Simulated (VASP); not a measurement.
# GW on GaN, part 2 of 3

Wanted: how far GW moves the Kohn-Sham levels of GaN. The cell is of the wurtzite type, one of the forms listed for this formula. The start is a cell from a database of measured crystal structures.

VASP 6.6.1, plane waves and PAW; the level of theory is named at each step.

So far. Step 2 (Ground state, k-mesh 3×3×2): The cell has a gap of 1.86 eV on mesh and path and a pressure of +3.8 GPa, which holds the misfit of the given cell and coordinates with this functional, and any error of cutoff, mesh and data sets. Spin-orbit coupling is left out, which can shift or reorder these edges. Forces of up to 0.10 eV/Å remain in these settings. Step 3 (Empty bands, k-mesh 3×3×2): WAVECAR now holds 104 bands for 36 electrons.

The database entry behind the starting cell has ideal inner coordinates that were not refined, so it need not match the best structure at ambient conditions.

## (4) G0W0, k-mesh 3×3×2

This step: G0W0 on PBE; plane waves and PAW (Ga_d_GW, N_GW) (VASP 6.6.1).

G0W0 keeps orbitals and screening fixed and shifts each of the lowest NBANDSGW levels once.

INCAR

```
SYSTEM = GaN
PREC = Accurate
ENCUT = 450
ISMEAR = 0
SIGMA = 0.01
LREAL = .FALSE.
GGA = PE
NBANDS = 104
ALGO = EVGW0
NELMGW = 1
ENCUTGW = 100
NOMEGA = 48
PRECFOCK = Fast
NBANDSGW = 32
LWAVE = .FALSE.
LCHARG = .FALSE.
```

POSCAR

```
GaN
1.0
    3.1900000000      0.0000000000      0.0000000000
   -1.5950000000      2.7626210381      0.0000000000
    0.0000000000      0.0000000000      5.1890000000
Ga N
2 2
Direct
    0.6666666667      0.3333333333      0.0000000000
    0.3333333333      0.6666666667      0.5000000000
    0.6666666667      0.3333333333      0.3750000000
    0.3333333333      0.6666666667      0.8750000000
```

KPOINTS

```
Automatic mesh
0
Gamma
3 3 2
0 0 0
```

PAW data sets: Ga_d_GW and N_GW (PBE family, release 64).

Launch:

```sh
$ mpirun -np 8 vasp_std
```

The program printed:

```text
[banner, memory and clock lines left out]
running    8 mpi-ranks, on    1 nodes
 distrk:  each k-point on    8 cores,    1 groups
 distr:  one band on    1 cores,    8 groups

 POSCAR found type information on POSCAR GaN
 POSCAR found :  2 types and       4 ions
 [... a notice as in an earlier step ...]

|                                                                             |
|           W    W    AA    RRRRR   N    N  II  N    N   GGGG   !!!           |
|           W    W   A  A   R    R  NN   N  II  NN   N  G    G  !!!           |
|           W    W  A    A  R    R  N N  N  II  N N  N  G       !!!           |
|           W WW W  AAAAAA  RRRRR   N  N N  II  N  N N  G  GGG   !            |
|           WW  WW  A    A  R   R   N   NN  II  N   NN  G    G                |
|           W    W  A    A  R    R  N    N  II  N    N   GGGG   !!!           |
|                                                                             |
|     The default for ENCUTGWSOFT is different in this version of VASP.       |
|     please manually set ENCUTGWSOFT =100 in the INCAR file.                 |
|                                                                             |

 LDA part: xc-table for (Slater+PW92), standard interpolation
 found WAVECAR, reading the header
 POSCAR, INCAR and KPOINTS ok, starting setup
 FFT: planning ... GRIDC
 FFT: planning ... GRID_SOFT
 FFT: planning ... GRID
 reading WAVECAR
 the WAVECAR file was read successfully
 initial charge from wavefunction
 available memory per node:     90.01 GB, setting MAXMEM to     92172

 The Fermi energy was updated, please check that it is located mid-gap
 values below the HOMO (VB) or above the LUMO (CB) will cause erroneous energies
 E-fermi :   6.1477

 calculate exact exchange contribution
 the WAVEDER file was read successfully
energies w=
    0.000    0.000    0.783    0.000    1.562    0.000    2.335    0.000
    3.099    0.000    3.852    0.000    4.593    0.000    5.320    0.000
    6.033    0.000    6.734    0.000    7.422    0.000    8.098    0.000
    8.765    0.000    9.425    0.000   10.078    0.000   10.728    0.000
   11.377    0.000   12.028    0.000   12.683    0.000   13.346    0.000
   14.020    0.000   14.709    0.000   15.416    0.000   16.147    0.000
   16.907    0.000   17.702    0.000   18.539    0.000   19.425    0.000
   20.371    0.000   21.388    0.000   22.490    0.000   23.695    0.000
   25.023    0.000   26.503    0.000   28.168    0.000   30.065    0.000
   32.253    0.000   34.815    0.000   37.862    0.000   41.558    0.000
   46.141    0.000   51.981    0.000   59.678    0.000   70.280    0.000
   85.789    0.000  110.568    0.000  156.293    0.000  268.316    0.000
 responsefunction array rank=     120
 LDA part: xc-table for (Slater+PW92), standard interpolation

 min. memory requirement per mpi rank     68.0 MB, per node    544.2 MB

 allocating   6 responsefunctions rank=   120
 shmem allocating  48 responsefunctions rank=   120
 response function shared by NCSHMEM nodes    1
 Doing            6  frequencies on each core in blocks of           48
NQ=   1    0.0000    0.0000    0.0000,
|.........|.........|.........|.........|.........|.........|.........|.........
 performed         95000 updates of chi_q(r,r)
[... 15 lines left out ...]
 performed        662000 updates of chi_q(r,r)
 total number of BLAS operations         59.59 Gflops
NQ=   6    0.3333    0.3333    0.5000,
|.........|.........|.........|.........|.........|.........|.........|.........
 performed        784000 updates of chi_q(r,r)
 total number of BLAS operations         71.00 Gflops
 resolving degeneracies of screened two electron integrals

 calculate QP shifts <psi_nk| G(iteration)W_0 |psi_nk>: iteration 1
 entering main loop
```

It took 19 s on 8 MPI ranks of AMD EPYC 7R43, shared host; peak memory 0.77 GiB.

OUTCAR, selected parts (step 4):

```text
 Found      6 irreducible k-points:

   k-points           NKPTS =      6   k-points in BZ     NKDIM =     18   number of bands    NBANDS=    104

   NELECT =      36.0000    total number of electrons

 E-fermi :   6.1477

 QP shifts <psi_nk| G(iteration)W_0 |psi_nk>: iteration 1
 for sc-GW calculations column KS-energies equals QP-energies in previous step
 and V_xc(KS)=  KS-energies - (<T + V_ion + V_H > + <T+V_H+V_ion>^1  + <V_x>^1)
 k-point   1 :       0.0000    0.0000    0.0000
  band No.  KS-energies  QP-energies   sigma(KS)   V_xc(KS)     V^pw_x(r,r')   Z            occupation Imag(sigma)
    ...
     15       4.1673       3.7615     -17.3504     -16.8097     -21.1355       0.7505       2.0000       0.1562
     16       5.1448       4.9295     -17.9278     -17.6436     -21.3187       0.7572       2.0000       0.1396
     17       5.2176       4.9317     -18.1207     -17.7420     -21.7674       0.7551       2.0000       0.1459
     18       5.2176       4.9317     -18.1207     -17.7420     -21.7674       0.7551       2.0000       0.1459
     19       7.0777       7.8044     -12.4667     -13.3993      -8.5841       0.7792       0.0000      -0.1267
     20       9.3945      10.2185     -11.4748     -12.5244      -7.0228       0.7851       0.0000      -0.1424
     21      14.3846      15.4276     -13.0803     -14.4948      -7.6654       0.7374       0.0000      -0.2381
     22      14.9963      15.7173     -10.2873     -11.2108      -5.2067       0.7808       0.0000      -0.1929
    ...

 k-point   2 :       0.3333   -0.0000    0.0000
  band No.  KS-energies  QP-energies   sigma(KS)   V_xc(KS)     V^pw_x(r,r')   Z            occupation Imag(sigma)
    ...
     15       1.2920       0.6641     -16.1157     -15.2682     -20.1271       0.7408       2.0000       0.2013
     16       2.8190       2.2871     -16.3200     -15.6060     -20.2149       0.7449       2.0000       0.1761
     17       3.9053       3.5224     -16.7774     -16.2708     -20.2309       0.7560       2.0000       0.1502
     18       4.4763       4.1180     -17.5374     -17.0628     -21.2280       0.7550       2.0000       0.1521
     19      10.0322      10.7781     -12.0493     -13.0097      -7.7694       0.7767       0.0000      -0.1438
     20      10.8717      11.6400     -11.1814     -12.1600      -6.6323       0.7852       0.0000      -0.1495
     21      11.8662      12.5144     -11.5257     -12.3626      -7.0130       0.7746       0.0000      -0.1615
     22      13.6007      14.7029     -12.7678     -14.2251      -7.7995       0.7563       0.0000      -0.1925
    ...

 k-point   3 :       0.3333    0.3333    0.0000
  band No.  KS-energies  QP-energies   sigma(KS)   V_xc(KS)     V^pw_x(r,r')   Z            occupation Imag(sigma)
    ...
     15      -0.0905      -0.8587     -14.1837     -13.1334     -18.2541       0.7314       2.0000       0.2459
     16       2.1819       1.6067     -15.7745     -15.0041     -19.5328       0.7465       2.0000       0.1816
     17       2.1819       1.6067     -15.7745     -15.0041     -19.5328       0.7465       2.0000       0.1816
     18       2.5046       1.9007     -16.0029     -15.1948     -19.7601       0.7472       2.0000       0.1739
     19      10.2712      10.4625      -9.7561      -9.9966      -5.4693       0.7957       0.0000      -0.1418
     20      12.9742      14.3434     -13.6853     -15.4984      -8.8627       0.7551       0.0000      -0.1799
     21      12.9742      14.3434     -13.6853     -15.4984      -8.8627       0.7551       0.0000      -0.1799
     22      13.5963      14.3569     -12.5290     -13.5333      -7.7196       0.7574       0.0000      -0.1968
    ...

[... 8 parts as in an earlier step ...]

[... 3 further parts left out ...]
```

Numbers from this step:

```
quasiparticle gap on the mesh                 : 2.873 eV
smallest direct quasiparticle gap on the mesh : 2.873 eV
gap of the starting orbitals on the mesh      : 1.860 eV
```

GW takes the gap from 1.860 to 2.873 eV. Spin-orbit coupling is left out. The value holds for 104 bands, ENCUTGW = 100 eV and this mesh, and isn't shown to be converged in them.

## (5) Ground state, k-mesh 3×3×4

This step: PBE; plane waves and PAW (Ga_d_GW, N_GW) (VASP 6.6.1).

The orbitals come from a self-consistent PBE run. A small SIGMA keeps every occupation at zero or full.

INCAR

```
SYSTEM = GaN
PREC = Accurate
ENCUT = 450
EDIFF = 1E-08
NELM = 100
ISMEAR = 0
SIGMA = 0.01
LREAL = .FALSE.
ALGO = Normal
GGA = PE
NBANDS = 24
LORBIT = 11
LWAVE = .TRUE.
LCHARG = .FALSE.
KPAR = 4
```

POSCAR is that of step 4.

KPOINTS

```
Automatic mesh
0
Gamma
3 3 4
0 0 0
```

Launch:

```sh
$ mpirun -np 8 vasp_std
```

The program printed:

```text
[banner, memory and clock lines left out]
running    8 mpi-ranks, on    1 nodes
[...]
[... a notice as in an earlier step ...]

 LDA part: xc-table for (Slater+PW92), standard interpolation
 POSCAR, INCAR and KPOINTS ok, starting setup
[...]
entering main loop
       N       E                     dE             d eps       ncg     rms          rms(c)
DAV:   1     0.388967561838E+03    0.38897E+03   -0.18683E+04   432   0.232E+03
DAV:   2     0.225989264710E+02   -0.36637E+03   -0.34988E+03   496   0.538E+02
DAV:   3    -0.263261570564E+02   -0.48925E+02   -0.48394E+02   536   0.231E+02
DAV:   4    -0.281227899369E+02   -0.17966E+01   -0.17936E+01   568   0.525E+01
[...]
DAV:  15    -0.239832696564E+02   -0.21281E-07   -0.21966E-07   680   0.998E-03    0.534E-04
DAV:  16    -0.239832696395E+02    0.16892E-07   -0.42061E-08   512   0.203E-03    0.107E-04
DAV:  17    -0.239832696381E+02    0.13688E-08   -0.27531E-09   280   0.664E-04
   1 F= -.23983270E+02 E0= -.23983270E+02  d E =-.481255E-74
 writing wavefunctions
```

The job ended after 5.8 s (8 MPI ranks; peak memory 0.89 GiB; 40 s of CPU time).

Parts of OUTCAR (step 5):

```text
  Total        1.2080766      1.2080766      0.9770698      0.0000000      0.0000000      0.0000000
  in kB       42.3262117     42.3262117     34.2326482      0.0000000      0.0000000      0.0000000
  external PRESSURE =      39.6283572 kB  Pullay stress =       0.0000000 kB

 POSITION                                       TOTAL-FORCE (eV/Angst)
 -----------------------------------------------------------------------------------
      1.59500      0.92087      0.00000        -0.000000      0.000000     -0.106714
     -0.00000      1.84175      2.59450         0.000000     -0.000000     -0.106714
      1.59500      0.92087      1.94588        -0.000000     -0.000000      0.106714
     -0.00000      1.84175      4.54038        -0.000000     -0.000000      0.106714
 -----------------------------------------------------------------------------------
    total drift:                                0.000000     -0.000000      0.000256

  FREE ENERGIE OF THE ION-ELECTRON SYSTEM (eV)
  ---------------------------------------------------
  free  energy   TOTEN  =       -23.9832696381 eV

  energy  without entropy=      -23.9832696381  energy(sigma->0) =      -23.98326964

[... 1 part as in an earlier step ...]

[... 2 further parts left out ...]
[key lines of the parts left out:]
E-fermi :   5.3464
```

The cell has a gap of 1.86 eV on this mesh and a pressure of +4.0 GPa, which holds the misfit of the given cell and coordinates with this functional, and any error of cutoff, mesh and data sets. Spin-orbit coupling is left out, which can shift or reorder these edges. Forces of up to 0.11 eV/Å remain in these settings.

## (6) Empty bands, k-mesh 3×3×4

The empty bands are made again, for the run that follows.

INCAR

```
SYSTEM = GaN
PREC = Accurate
ENCUT = 450
ISMEAR = 0
SIGMA = 0.01
LREAL = .FALSE.
GGA = PE
NBANDS = 104
ALGO = Exact
NELM = 1
LWAVE = .TRUE.
LCHARG = .FALSE.
LOPTICS = .TRUE.
NEDOS = 1000
CSHIFT = 0.1
```

POSCAR is that of step 5.

KPOINTS is that of step 5.

Launch:

```sh
$ mpirun -np 8 vasp_std
```

The program printed:

```text
[... set-up lines as in an earlier step ...]
 entering main loop
       N       E                     dE             d eps       ncg     rms          rms(c)
DIA:   1    -0.239832696421E+02   -0.23983E+02    0.00000E+00     0   0.000E+00
   1 F= -.23983270E+02 E0= -.23983270E+02  d E =-.453675E-12
 writing wavefunctions
 optical routines
 imaginary and real dielectric function
 recalculating local potential from charge density
 direction            1
 direction            2
 direction            3
```

Run time: 10 s. Hardware: 8 MPI ranks; peak memory 0.95 GiB; 70 s of CPU time.

From OUTCAR (step 6):

```text
  Total        1.2075354      1.2075354      0.9765513      0.0000000      0.0000000      0.0000000
  in kB       42.3072480     42.3072480     34.2144812      0.0000000      0.0000000      0.0000000
  external PRESSURE =      39.6096591 kB  Pullay stress =       0.0000000 kB

 POSITION                                       TOTAL-FORCE (eV/Angst)
 -----------------------------------------------------------------------------------
      1.59500      0.92087      0.00000        -0.000000      0.000000     -0.106712
     -0.00000      1.84175      2.59450         0.000000     -0.000000     -0.106712
      1.59500      0.92087      1.94588         0.000000      0.000000      0.106712
     -0.00000      1.84175      4.54038         0.000000      0.000000      0.106712
 -----------------------------------------------------------------------------------
    total drift:                                0.000000     -0.000000      0.000271

  FREE ENERGIE OF THE ION-ELECTRON SYSTEM (eV)
  ---------------------------------------------------
  free  energy   TOTEN  =       -23.9832696421 eV

  energy  without entropy=      -23.9832696421  energy(sigma->0) =      -23.98326964

[... 1 part as in an earlier step ...]

[... 2 further parts left out ...]
[key lines of the parts left out:]
E-fermi :   5.2638
```

## (7) G0W0, k-mesh 3×3×4

This step: G0W0 on PBE; plane waves and PAW (Ga_d_GW, N_GW) (VASP 6.6.1).

The mesh goes to 3×3×4.

INCAR

```
SYSTEM = GaN
PREC = Accurate
ENCUT = 450
ISMEAR = 0
SIGMA = 0.01
LREAL = .FALSE.
GGA = PE
NBANDS = 104
ALGO = EVGW0
NELMGW = 1
ENCUTGW = 100
NOMEGA = 48
PRECFOCK = Fast
NBANDSGW = 32
LWAVE = .FALSE.
LCHARG = .FALSE.
```

POSCAR is that of step 6.

KPOINTS is that of step 6.

Launch:

```sh
$ mpirun -np 8 vasp_std
```

The program printed:

```text
[banner, memory and clock lines left out]
running    8 mpi-ranks, on    1 nodes
[...]
[... a notice as in an earlier step ...]

 [... a notice as in an earlier step ...]

 LDA part: xc-table for (Slater+PW92), standard interpolation
 found WAVECAR, reading the header
 POSCAR, INCAR and KPOINTS ok, starting setup
[...]
reading WAVECAR
 the WAVECAR file was read successfully
 initial charge from wavefunction
 available memory per node:     89.88 GB, setting MAXMEM to     92034

 The Fermi energy was updated, please check that it is located mid-gap
 values below the HOMO (VB) or above the LUMO (CB) will cause erroneous energies
 E-fermi :   6.1482

 calculate exact exchange contribution
 the WAVEDER file was read successfully
energies w=
    0.000    0.000    0.765    0.000    1.527    0.000    2.283    0.000
    3.030    0.000    3.767    0.000    4.491    0.000    5.203    0.000
    5.901    0.000    6.586    0.000    7.260    0.000    7.922    0.000
[...]
total number of BLAS operations         79.22 Gflops
NQ=   5    0.3333   -0.0000    0.2500,
|.........|.........|.........|.........|.........|.........|.........|.........
 performed       1241000 updates of chi_q(r,r)
 total number of BLAS operations        109.01 Gflops
NQ=   6    0.3333    0.3333    0.2500,
|.........|.........|.........|.........|.........|.........|.........|.........
 performed       1485000 updates of chi_q(r,r)
 total number of BLAS operations        128.19 Gflops
NQ=   7    0.0000    0.0000    0.5000,
|.........|.........|.........|.........|.........|.........|.........|.........
 performed       1656000 updates of chi_q(r,r)
 total number of BLAS operations        146.64 Gflops
NQ=   8    0.3333   -0.0000    0.5000,
|.........|.........|.........|.........|.........|.........|.........|.........
 performed       1967000 updates of chi_q(r,r)
 total number of BLAS operations        173.56 Gflops
NQ=   9    0.3333    0.3333    0.5000,
|.........|.........|.........|.........|.........|.........|.........|.........
 performed       2184000 updates of chi_q(r,r)
 total number of BLAS operations        193.90 Gflops
 resolving degeneracies of screened two electron integrals

 calculate QP shifts <psi_nk| G(iteration)W_0 |psi_nk>: iteration 1
 entering main loop
```

Elapsed: 68 s, on 8 MPI ranks; peak memory 0.88 GiB.

From OUTCAR (step 7):

```text
 QP shifts <psi_nk| G(iteration)W_0 |psi_nk>: iteration 1
 for sc-GW calculations column KS-energies equals QP-energies in previous step
 and V_xc(KS)=  KS-energies - (<T + V_ion + V_H > + <T+V_H+V_ion>^1  + <V_x>^1)
 k-point   1 :       0.0000    0.0000    0.0000
  band No.  KS-energies  QP-energies   sigma(KS)   V_xc(KS)     V^pw_x(r,r')   Z            occupation Imag(sigma)
    ...
     15       4.1682       3.7120     -17.4114     -16.8096     -21.1294       0.7580       2.0000       0.1088
     16       5.1446       4.9349     -17.9137     -17.6427     -20.8613       0.7736       2.0000       0.0807
     17       5.2187       4.8804     -18.1832     -17.7422     -21.7379       0.7671       2.0000       0.0957
     18       5.2187       4.8804     -18.1832     -17.7422     -21.7379       0.7671       2.0000       0.0957
     19       7.0777       7.8339     -12.4546     -13.4002      -8.9897       0.7997       0.0000      -0.0740
     20       9.3947      10.2934     -11.3990     -12.5248      -7.0428       0.7982       0.0000      -0.0983
     21      14.3842      15.4866     -13.0217     -14.4950      -7.6643       0.7483       0.0000      -0.1879
     22      14.9964      15.7935     -10.2109     -11.2108      -5.2167       0.7972       0.0000      -0.1448
    ...

[... 1 part as in an earlier step ...]

[... 2 further parts left out ...]
[key lines of the parts left out:]
E-fermi :   6.1482
```

The gap is now 2.899 eV, +26 meV against the GW run before. The band edges change places after GW: the least gap now runs from band 16 at Γ to band 19 at Γ, while the states that bound the starting gap (band 17 at Γ, band 19 at Γ) lie 2.954 eV apart. Spin-orbit coupling is left out.

## Correction: the frequency grid was too coarse

VASP gave no warning about it, but the frequency grid of the run of step 4 is coarse. The input set NOMEGA = 48 and nothing else about the grid, which reaches 268 eV with a spacing of 0.65 eV near 10 eV. Unless CSHIFT is set, fewer frequencies also mean a wider broadening of the response, and a wide broadening shifts the quasiparticle levels.

The cure is more frequencies, with the end of the grid's dense part (OMEGAMAX) set by hand. CSHIFT is fixed as well, or the broadening would change with every grid. After a fresh ground state and empty bands, the GW step runs with these changes:

```diff
-NOMEGA = 48
+NOMEGA = 384
+MAXMEM = 1400
+OMEGAMAX = 30
+CSHIFT = 0.2
```

MAXMEM only caps each rank's memory. Started by `mpirun -np 8 vasp_std`, it gives these band edges in OUTCAR:

```text
 k-point   1 :       0.0000    0.0000    0.0000
  band No.  KS-energies  QP-energies   sigma(KS)   V_xc(KS)     V^pw_x(r,r')   Z            occupation Imag(sigma)
    ...
     18       5.2176       4.9647     -18.0810     -17.7420     -21.7674       0.7460       2.0000       0.0486
     19       7.0777       7.7705     -12.4983     -13.3993      -8.5841       0.7688       0.0000      -0.0441
```

All runs of the test:

| run | NOMEGA | OMEGAMAX (eV) | CSHIFT (eV) | spacing near 10 eV (eV) | gap (eV) | wall time |
| --- | --- | --- | --- | --- | --- | --- |
| first run | 48 | default | default | 0.65 | 2.873 | 19 s |
| the same again | 48 | default | default | 0.65 | 2.873 | 11 s |
| test | 192 | 30 | 0.4 | 0.30 | 2.830 | 13 s |
| test | 192 | 30 | 0.2 | 0.30 | 2.803 | 14 s |
| rerun | 384 | 30 | 0.2 | 0.15 | 2.806 | 18 s |

Doubling the grid from 192 to 384 points moves the gap by 2 meV. Halving the broadening from 0.4 to 0.2 eV moves it by 26 meV. That leaves about 0.03 eV of doubt from the frequency integration. Differences are taken before rounding. The first run was on 8 MPI ranks of AMD EPYC 7R43 (Zen 3), shared host. The new runs used another build of VASP 6.6.1, on 8 MPI ranks of AMD EPYC (Zen 4) in a virtual machine, shared host.

Each of these GW runs was repeated in this way:

| run | first gap (eV) | rerun (eV) | change (eV) | NOMEGA | last doubling (eV) | wall time, on various hosts |
| --- | --- | --- | --- | --- | --- | --- |
| G0W0 on PBE, 3×3×2 mesh (step 4) | 2.873 | 2.806 | -0.067 | 48 → 384 | +0.002 | 19 s (8 ranks) → 18 s (8 ranks) |
| G0W0 on PBE, 3×3×4 mesh (step 7) | 2.899 | 2.872 | -0.027 | 48 → 384 | 0.000 | 68 s (8 ranks) → 40 s (8 ranks) |

The coarse grids put every gap too high, by 0.03 to 0.07 eV. The reruns' values replace them. The error isn't the same in every run: differences between these gaps change by up to 0.04 eV, so comparisons between the runs should be read from the reruns too. Anything else that rests on VASP's first quasiparticle levels still carries the first grid's error. The reruns keep the bands, response cutoff and k mesh of the first, so they say nothing about convergence in those.

(Continued in part 3 of 3.)

[Lines on the potential files, build, host, timing and source positions are cut from VASP's logs without a mark.]

[Logs are printed without paths, hosts, clocks, repeated set-up lines and the standing remarks that a program may print on its own settings, such as how far it seeks lower states.]

[Hosts, paths, dates, database ids (printed as entryN), source tags and the programs' standing remarks are cut or masked in the printed files.]

[Pressures printed for these runs are not shown converged in the cutoff: they can be off by several GPa and have the wrong sign.]

[In band tables of VASP the shares of atoms and orbitals are scaled to a sum of 1 inside the atoms' spheres.]
